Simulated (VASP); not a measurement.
# AlAs in VASP: notebook, part 2 of 2

VASP 6.6.1. The steps go on from the part before.

### Step 4. Work function, PBEsol

This run uses another cell than the first one, of 35.62 Å³/atom, 0.786 times its volume.

INCAR

```
SYSTEM = AlAs
ALGO     = Normal         ! electronic algorithm
DIPOL    = 0.5 0.5 0.500
EDIFF    = 1E-6           ! SCF threshold, eV
ENCUT    = 520            ! plane-wave cutoff, eV
GGA      = PS             ! functional
IDIPOL   = 3            
ISIF     = 2              ! what is computed and relaxed
ISMEAR   = 0              ! smearing method
KPAR     = 8            
LASPH    = .True.         ! aspherical terms in the spheres
LCHARG   = .True.         ! write CHGCAR
LDIPOL   = .True.       
LREAL    = .False.        ! projectors in reciprocal space
LVACPOTAV= .True.       
LVHAR    = .True.       
LWAVE    = .False.        ! write WAVECAR
NELM     = 100            ! most SCF steps
PREC     = Accurate       ! precision mode
SIGMA    = 0.05           ! smearing width, eV
```

KPOINTS

```
k-points
0
Gamma
  4 6 1
  0 0 0
```

POSCAR

```
AlAs
1.0
    5.6608000000      0.0000000000      0.0000000000
    0.0000000000      4.0027900670      0.0000000000
    0.0000000000      0.0000000000     22.0083702024
Al As
7 7
Direct
    0.5000000000      0.5000000000      0.2271862911
    0.0000000000      0.0000000000      0.3181241941
    0.5000000000      0.5000000000      0.4090620970
    0.0000000000      0.0000000000      0.5000000000
    0.5000000000      0.5000000000      0.5909379030
    0.0000000000      1.0000000000      0.6818758059
    0.5000000000      0.5000000000      0.7728137089
    0.7500000000      0.0000000000      0.2271862911
    0.2500000000      0.5000000000      0.3181241941
    0.7500000000      0.0000000000      0.4090620970
    0.2500000000      0.5000000000      0.5000000000
    0.7500000000      0.0000000000      0.5909379030
    0.2500000000      0.5000000000      0.6818758059
    0.7500000000      0.0000000000      0.7728137089
```

Potentials or basis: VASP PAW PBE potentials, release 64 (Al, As).

The run is started by

```console
> cat potpaw_PBE.64/Al/POTCAR potpaw_PBE.64/As/POTCAR > POTCAR
> mpirun -np 8 vasp_std > vasp.out
```

OUTCAR:

```text
SYSTEM = AlAs
   EDIFF = 1E-6
   ENCUT = 520
   GGA = PS
   ISIF = 2
   ISMEAR = 0
   LASPH = .True.
   LREAL = .False.
   NELM = 100
   PREC = Accurate

 ion  position               nearest neighbor table
   1  0.500  0.500  0.227-   8 2.45   8 2.45   9 2.45
   2  0.000  0.000  0.318-  10 2.45   9 2.45   9 2.45   8 2.45
   3  0.500  0.500  0.409-   9 2.45  10 2.45  10 2.45  11 2.45
   4  0.000  0.000  0.500-  11 2.45  11 2.45  12 2.45  10 2.45
   5  0.500  0.500  0.591-  13 2.45  12 2.45  12 2.45  11 2.45
   6  0.000  0.000  0.682-  12 2.45  13 2.45  13 2.45  14 2.45
   7  0.500  0.500  0.773-  14 2.45  14 2.45  13 2.45
   8  0.750  0.000  0.227-   1 2.45   1 2.45   2 2.45
   9  0.250  0.500  0.318-   3 2.45   2 2.45   2 2.45   1 2.45
  10  0.750  0.000  0.409-   2 2.45   3 2.45   3 2.45   4 2.45
  11  0.250  0.500  0.500-   4 2.45   4 2.45   5 2.45   3 2.45
  12  0.750  0.000  0.591-   6 2.45   5 2.45   5 2.45   4 2.45
  13  0.250  0.500  0.682-   5 2.45   6 2.45   6 2.45   7 2.45
  14  0.750  0.000  0.773-   7 2.45   7 2.45   6 2.45

  LATTYP: Found a simple orthorhombic cell.
[... 676 lines left out ...]

  FORCE on cell =-STRESS in cart. coord.  units (eV):
  Direction    XX          YY          ZZ          XY          YZ          ZX
  --------------------------------------------------------------------------------------
  -------------------------------------------------------------------------------------
  Total       -2.0519324     -1.3470721      1.2822567      0.0000000      0.0000000      0.0000000
  in kB       -6.5924240     -4.3278572      4.1196191      0.0000000      0.0000000      0.0000000
  external PRESSURE =      -2.2668873 kB  Pullay stress =       0.0000000 kB

 VOLUME and BASIS-vectors are now :
 -----------------------------------------------------------------------------
  energy-cutoff  :      520.00
  volume of cell :      498.69
      direct lattice vectors                 reciprocal lattice vectors
     5.660800000  0.000000000  0.000000000     0.176653477  0.000000000  0.000000000
     0.000000000  4.002790067  0.000000000     0.000000000  0.249825742  0.000000000
     0.000000000  0.000000000 22.008370202     0.000000000  0.000000000  0.045437258

 POSITION                                       TOTAL-FORCE (eV/Angst)
 -----------------------------------------------------------------------------------
      2.83040      2.00140      5.00000         1.149512      0.000000      1.319139
      0.00000      0.00000      7.00140        -0.395568     -0.000000      0.127262
      2.83040      2.00140      9.00279         0.314458      0.000000      0.102200
      0.00000      0.00000     11.00419        -0.176786      0.000000     -0.000000
      2.83040      2.00140     13.00558         0.314458      0.000000     -0.102200
      0.00000      0.00000     15.00698        -0.395568     -0.000000     -0.127262
      2.83040      2.00140     17.00837         1.149512      0.000000     -1.319139
      4.24560      0.00000      5.00000        -0.383956      0.000000     -1.248852
      1.41520      2.00140      7.00140        -0.548782      0.000000     -0.476333
      4.24560      0.00000      9.00279         0.006467      0.000000      0.065958
      1.41520      2.00140     11.00419        -0.107476      0.000000     -0.000000
      4.24560      0.00000     13.00558         0.006467      0.000000     -0.065958
      1.41520      2.00140     15.00698        -0.548782      0.000000      0.476333
      4.24560      0.00000     17.00837        -0.383956      0.000000      1.248852
 -----------------------------------------------------------------------------------
    total drift:                               -0.000372     -0.000000     -0.000000

  FREE ENERGIE OF THE ION-ELECTRON SYSTEM (eV)
  ---------------------------------------------------
  free  energy   TOTEN  =       -66.6784154492 eV

  energy  without entropy=      -66.6784154492  energy(sigma->0) =      -66.67841545

 vacuum level on the upper side and lower side of the slab         5.562         5.562
```

OSZICAR:

```text
N       E                     dE             d eps       ncg     rms          rms(c)
DAV:   1     0.255566232090E+03    0.25557E+03   -0.19476E+04   864   0.120E+03
DAV:   2    -0.382873781439E+02   -0.29385E+03   -0.28630E+03  1156   0.186E+02
DAV:   3    -0.684381142241E+02   -0.30151E+02   -0.29932E+02  1004   0.620E+01
[... 12 lines left out ...]
DAV:  16    -0.666783181075E+02   -0.30646E-03   -0.86039E-05   948   0.394E-02    0.679E-03
DAV:  17    -0.666784023373E+02   -0.84230E-04   -0.21602E-05   888   0.196E-02    0.404E-03
DAV:  18    -0.666784135291E+02   -0.11192E-04   -0.82514E-06   884   0.112E-02    0.176E-03
DAV:  19    -0.666784149392E+02   -0.14101E-05   -0.10959E-06   752   0.504E-03    0.122E-03
DAV:  20    -0.666784154492E+02   -0.51000E-06   -0.26786E-07   592   0.198E-03
   1 F= -.66678415E+02 E0= -.66678415E+02  d E =-.367381E-15
```

Run time: 95 s. Hardware: 8 MPI ranks of AMD EPYC 7R13 (Zen 3), shared host; peak memory 0.6 GiB.

What came out:

```yaml
Free_energy: -66.6784 eV
Largest_force: 1.750 eV/Å
Band_gap_on_the_k_mesh: 0.62 eV, direct
Ionisation_potential_of_the_upper_face: 4.79 eV
```

Forces on the atoms (eV/Å):
```
Al   1.150  0.000  1.319
Al  -0.396  0.000  0.127
Al   0.314  0.000  0.102
Al  -0.177  0.000  0.000
Al   0.314  0.000 -0.102
Al  -0.396  0.000 -0.127
Al   1.150  0.000 -1.319
As  -0.384  0.000 -1.249
As  -0.549  0.000 -0.476
As   0.006  0.000  0.066
As  -0.107  0.000  0.000
As   0.006  0.000 -0.066
As  -0.549  0.000  0.476
As  -0.384  0.000  1.249
```

Caveat: the PAW data sets were made with another functional, which shifts forces and pressure a little.

### Step 5. Work function, PBEsol

This run uses another cell than the first one, of 55.04 Å³/atom, 1.214 times its volume.

INCAR is that of step 4.

KPOINTS is that of step 4.

POSCAR

```
AlAs
1.0
    5.6608000000      0.0000000000      0.0000000000
    0.0000000000      4.0027900670      0.0000000000
    0.0000000000      0.0000000000     34.0083702024
Al As
7 7
Direct
    0.5000000000      0.5000000000      0.3234497841
    0.0000000000      0.0000000000      0.3822998561
    0.5000000000      0.5000000000      0.4411499280
    0.0000000000      0.0000000000      0.5000000000
    0.5000000000      0.5000000000      0.5588500720
    0.0000000000      1.0000000000      0.6177001439
    0.5000000000      0.5000000000      0.6765502159
    0.7500000000      0.0000000000      0.3234497841
    0.2500000000      0.5000000000      0.3822998561
    0.7500000000      0.0000000000      0.4411499280
    0.2500000000      0.5000000000      0.5000000000
    0.7500000000      0.0000000000      0.5588500720
    0.2500000000      0.5000000000      0.6177001439
    0.7500000000      0.0000000000      0.6765502159
```

Potentials or basis: VASP PAW PBE potentials, release 64 (Al, As).

The run is started by

```console
> cat potpaw_PBE.64/Al/POTCAR potpaw_PBE.64/As/POTCAR > POTCAR
> mpirun -np 8 vasp_std > vasp.out
```

OUTCAR:

```text
SYSTEM = AlAs
   EDIFF = 1E-6
   ENCUT = 520
   GGA = PS
   ISIF = 2
   ISMEAR = 0
   LASPH = .True.
   LREAL = .False.
   NELM = 100
   PREC = Accurate

 ion  position               nearest neighbor table
   1  0.500  0.500  0.323-   8 2.45   8 2.45   9 2.45
   2  0.000  0.000  0.382-  10 2.45   9 2.45   9 2.45   8 2.45
   3  0.500  0.500  0.441-   9 2.45  10 2.45  10 2.45  11 2.45
   4  0.000  0.000  0.500-  11 2.45  11 2.45  12 2.45  10 2.45
   5  0.500  0.500  0.559-  13 2.45  12 2.45  12 2.45  11 2.45
   6  0.000  0.000  0.618-  12 2.45  13 2.45  13 2.45  14 2.45
   7  0.500  0.500  0.677-  14 2.45  14 2.45  13 2.45
   8  0.750  0.000  0.323-   1 2.45   1 2.45   2 2.45
   9  0.250  0.500  0.382-   3 2.45   2 2.45   2 2.45   1 2.45
  10  0.750  0.000  0.441-   2 2.45   3 2.45   3 2.45   4 2.45
  11  0.250  0.500  0.500-   4 2.45   4 2.45   5 2.45   3 2.45
  12  0.750  0.000  0.559-   6 2.45   5 2.45   5 2.45   4 2.45
  13  0.250  0.500  0.618-   5 2.45   6 2.45   6 2.45   7 2.45
  14  0.750  0.000  0.677-   7 2.45   7 2.45   6 2.45

  LATTYP: Found a simple orthorhombic cell.
 ALAT       =     4.0027900670
 B/A-ratio  =     1.4142135624
 C/A-ratio  =     8.4961663323

  Lattice vectors:

 A1 = (   0.0000000000,  -4.0027900670,   0.0000000000)
 A2 = (   5.6608000000,   0.0000000000,   0.0000000000)
 A3 = (   0.0000000000,   0.0000000000,  34.0083702024)

Analysis of symmetry for initial positions (statically):
=====================================================================
 Subroutine PRICEL returns:
 Original cell was already a primitive cell.

 Routine SETGRP: Setting up the symmetry group for a
 simple orthorhombic supercell.

 Subroutine GETGRP returns: Found  4 space group operations
 (whereof  4 operations were pure point group operations)
 out of a pool of  8 trial point group operations.

The static configuration has the point symmetry C_2v.

[... 164 lines left out ...]

 Free energy of the ion-electron system (eV)
  ---------------------------------------------------
  ext. energy  EPLUGINS =         0.00000000
  ---------------------------------------------------
  free energy    TOTEN  =       -66.68053374 eV

  energy without entropy =      -66.68053374  energy(sigma->0) =      -66.68053374

 E-fermi :  -0.9271     XC(G=0):  -4.2619

 val. band max:       -1.1943148547   @ k =   0.5000   0.5000   0.0000
 cond. band min:      -0.5776999598   @ k =   0.5000   0.5000   0.0000
 fundamental gap:      0.6166148949
 Fermi energy:        -0.9270722018

 k-point     1 :       0.0000    0.0000    0.0000
  band No.  band energies     occupation
      1     -13.1217      2.00000
      2     -12.7644      2.00000
      3     -12.2592      2.00000
      4     -11.6338      2.00000
      5     -11.3115      2.00000
      6     -11.0537      2.00000
[... 457 lines left out ...]
     35       2.7310      0.00000
     36       2.9144      0.00000

------------------------ aborting loop because EDIFF is reached ----------------------------------------

 vacuum level on the upper side and lower side of the slab       (xc-potential included)        -0.133        -0.133

  FORCE on cell =-STRESS in cart. coord.  units (eV):
  Direction    XX          YY          ZZ          XY          YZ          ZX
  --------------------------------------------------------------------------------------
  -------------------------------------------------------------------------------------
  Total       -2.0506057     -1.3479027      1.2794929      0.0000000      0.0000000      0.0000000
  in kB       -4.2635002     -2.8024810      2.6602473      0.0000000      0.0000000      0.0000000
  external PRESSURE =      -1.4685780 kB  Pullay stress =       0.0000000 kB

 VOLUME and BASIS-vectors are now :
 -----------------------------------------------------------------------------
  energy-cutoff  :      520.00
  volume of cell :      770.60
      direct lattice vectors                 reciprocal lattice vectors
     5.660800000  0.000000000  0.000000000     0.176653477  0.000000000  0.000000000
     0.000000000  4.002790067  0.000000000     0.000000000  0.249825742  0.000000000
     0.000000000  0.000000000 34.008370202     0.000000000  0.000000000  0.029404526

 POSITION                                       TOTAL-FORCE (eV/Angst)
 -----------------------------------------------------------------------------------
      2.83040      2.00140     11.00000         1.149417     -0.000000      1.318753
      0.00000      0.00000     13.00140        -0.395488     -0.000000      0.127148
      2.83040      2.00140     15.00279         0.314385      0.000000      0.102062
      0.00000      0.00000     17.00419        -0.176693      0.000000     -0.000000
      2.83040      2.00140     19.00558         0.314385      0.000000     -0.102062
      0.00000      0.00000     21.00698        -0.395488      0.000000     -0.127148
      2.83040      2.00140     23.00837         1.149417     -0.000000     -1.318753
      4.24560      0.00000     11.00000        -0.383946      0.000000     -1.248976
      1.41520      2.00140     13.00140        -0.548648      0.000000     -0.476416
      4.24560      0.00000     15.00279         0.006354      0.000000      0.065846
      1.41520      2.00140     17.00419        -0.107455      0.000000     -0.000000
      4.24560      0.00000     19.00558         0.006354      0.000000     -0.065846
      1.41520      2.00140     21.00698        -0.548648      0.000000      0.476416
      4.24560      0.00000     23.00837        -0.383946      0.000000      1.248976
 -----------------------------------------------------------------------------------
    total drift:                                0.000148      0.000000     -0.000000

  FREE ENERGIE OF THE ION-ELECTRON SYSTEM (eV)
  ---------------------------------------------------
  free  energy   TOTEN  =       -66.6805337365 eV

  energy  without entropy=      -66.6805337365  energy(sigma->0) =      -66.68053374

 vacuum level on the upper side and lower side of the slab         3.609         3.609
```

OSZICAR:

```text
N       E                     dE             d eps       ncg     rms          rms(c)
DAV:   1     0.318741665193E+03    0.31874E+03   -0.17633E+04   864   0.112E+03
DAV:   2    -0.252555135239E+02   -0.34400E+03   -0.33615E+03  1200   0.189E+02
DAV:   3    -0.676790085193E+02   -0.42423E+02   -0.42119E+02  1052   0.686E+01
[... 17 lines left out ...]
DAV:  21    -0.666805236143E+02   -0.11836E-04   -0.25875E-07   684   0.164E-03    0.535E-04
DAV:  22    -0.666805295672E+02   -0.59529E-05   -0.11925E-07   624   0.989E-04    0.271E-04
DAV:  23    -0.666805321103E+02   -0.25432E-05   -0.42121E-08   588   0.617E-04    0.139E-04
DAV:  24    -0.666805334626E+02   -0.13523E-05   -0.23396E-08   600   0.341E-04    0.858E-05
DAV:  25    -0.666805337365E+02   -0.27390E-06   -0.53220E-09   564   0.215E-04
   1 F= -.66680534E+02 E0= -.66680534E+02  d E =-.498042E-15
```

stdout:

```text
POSCAR found type information on POSCAR AlAs
 POSCAR found :  2 types and      14 ions
 scaLAPACK will be used
 -----------------------------------------------------------------------------
|                                                                             |
|           W    W    AA    RRRRR   N    N  II  N    N   GGGG   !!!           |
[... 21 lines left out ...]
|                                                                             |
 -----------------------------------------------------------------------------

 LDA part: xc-table for (Slater+PW92), standard interpolation
 POSCAR, INCAR and KPOINTS ok, starting setup
 FFT: planning ... GRIDC
 FFT: planning ... GRID_SOFT
 FFT: planning ... GRID
 WAVECAR not read
 entering main loop
```

Wall time 2.4 min (8 MPI ranks of AMD EPYC 7R13 (Zen 3), shared host); peak memory 0.79 GiB.

What came out:

| Property | Result |
| --- | --- |
| Free energy | -66.6805 eV |
| Largest force | 1.749 eV/Å |
| Band gap on the k mesh | 0.62 eV, direct |
| Ionisation potential of the upper face | 4.80 eV |

Forces on the atoms (eV/Å):
```
Al   1.149  0.000  1.319
Al  -0.395  0.000  0.127
Al   0.314  0.000  0.102
Al  -0.177  0.000  0.000
Al   0.314  0.000 -0.102
Al  -0.395  0.000 -0.127
Al   1.149  0.000 -1.319
As  -0.384  0.000 -1.249
As  -0.549  0.000 -0.476
As   0.006  0.000  0.066
As  -0.107  0.000  0.000
As   0.006  0.000 -0.066
As  -0.549  0.000  0.476
As  -0.384  0.000  1.249
```

Caveat: the PAW data sets were made with another functional, which shifts forces and pressure a little. A hybrid or GW would open this gap; PBEsol tends to underestimate it.

### Step 6. Summary

```tsv
cell	vacuum (Å)	gap on the mesh (eV)	largest force (eV/Å)
Pmm2, 45.33 Å³/atom	-	0.62	1.75
Pmm2, 27.53 Å³/atom	5	0.33	1.77
Pmm2, 35.62 Å³/atom	10	0.62	1.75
Pmm2, 55.04 Å³/atom	22	0.62	1.75
```

Alike in all rows: task work function; level PBEsol; potentials or basis VASP PAW PBE potentials, release 64 (Al, As); no spin polarisation; k mesh 4 × 6 × 1; cutoff (eV) 520; smearing gaussian 0.05 eV.

Without relaxation the gap runs from 0.33 eV (PBEsol) to 0.62 eV (PBEsol).

Caveats: the PAW data sets were made with another functional, which shifts forces and pressure a little.

Absolute energies hang on the potentials; compare differences alone.

Refining the calculation:

The output of one of the VASP runs behind these results (AlAs, PBEsol, 4×6×1 mesh; its input isn't in this part, but step 6 uses its results) holds a warning:

```
The minimum charge density times volume of the cell along the axis
of the dipole correction is larger 1E-1, which could mean that your
workfunction is not accurate as there is no field free region in
your cell. Please consider either increasing the size of your cell
along the dipole correction (vacuum dimension) or perhaps
increasing the precision of your calculation.
```

The vacuum is too thin. The density hasn't died away where the dipole correction puts its step in the potential, so the correction isn't reliable.

The run was repeated with 8 Å more vacuum around the slab, and nothing else changed.

The warning no longer appears.

|  | first run | second run |
| --- | --- | --- |
| gap on the k mesh (eV) | 0.33 | 0.62 |
| energy per atom, σ → 0 (eV) | -4.7585 | -4.7628 |
| largest force on an atom, counting any that are held fixed (eV/Å) | 1.770 | 1.749 |

With the change the gap rises by 0.29 eV and the energy per atom falls by 0.0043 eV. As far as this setting goes, the second run's values are the better ones. The other settings are as before, and weren't tested. A separate warning, that VASP found no points to average the vacuum level over, does appear in that run's output, so the level should be checked against the potential. The second run is a new one, and none of those above.

Both runs used VASP 6.6.1, the later one in a build with local bug fixes that don't change this comparison. The second took 7.3 min on one core of an Intel Xeon Platinum 8375C, on a shared host.
